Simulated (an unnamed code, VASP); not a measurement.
One calculation of MgO, two programs

```xyz
4
Lattice="3.3009 0.0000 0.0000 -1.6504 2.8586 0.0000 0.0000 0.0000 5.0282" Properties=species:S:1:pos:R:3 pbc="T T T"
Mg    0.0000    1.9057    2.4703
Mg    1.6504    0.9529   -0.0438
O     1.6504    0.9529    1.9495
O     0.0000    1.9057    4.4636
```

Alike in both runs: task single point; functional LDA; k mesh 9 × 9 × 6; occupations gaussian, width 0.02 eV; no spin polarisation.

|  | VASP | unnamed code |
| --- | --- | --- |
| version | VASP 6.6.1 | unnamed code |
| potentials or method | VASP PAW LDA potentials, release 64 (Mg_sv, O), cutoff 600 eV | scalar-relativistic, plane waves, PAW |
| valence electrons in the cell | 32 | 32 |

```csv
,VASP,unnamed code,unnamed code less VASP
gap on the k mesh at the Fermi level (eV),3.39,3.38,-0.014
least direct gap on the mesh (eV),3.39,3.38,-0.014
rms of the force components (eV/Å),0.011,0.015,+0.0038
```

LDA's correlation is that of Perdew and Zunger in VASP and of Perdew and Wang (1992) in the unnamed code. Atom by atom the forces differ by 0.004 eV/Å (rms over components).

Noted on VASP's run: the cutoff is short for stress, so the pressure is rough.

Checking the settings:

A setting needs another look in the VASP run above. ENCUT = 600 eV leaves little margin over the default cutoff (ENMAX) of the Mg_sv potential. An incomplete basis shows most in the stress, where it acts as a false pressure (Pulay stress), and so also in a relaxed cell. The usual choice for stresses is about 1.3 times the largest ENMAX.

The run was repeated with this line in the INCAR, all else as before:

```
ENCUT = 650
```

|  | first run | second run |
| --- | --- | --- |
| pressure (GPa) | -4.34 | -4.65 |
| gap on the k mesh (eV) | 3.39 | 3.39 |
| largest force on an atom (eV/Å) | 0.020 | 0.018 |

With the change the pressure falls by 0.31 GPa. As far as this setting goes, the second run's values are the better ones. The other settings and the input cell are as before, and weren't tested.

Both runs used VASP 6.6.1, the later one in a build with local bug fixes that don't change this comparison.

Command lines:

- VASP: `mpirun -np 1 vasp_std > vasp.out`
- unnamed code: `dft run input.yaml --threads 2 --pin off --max-ram 5120MiB --backend cpu --events-out ev --progress --plain --runs-dir out`
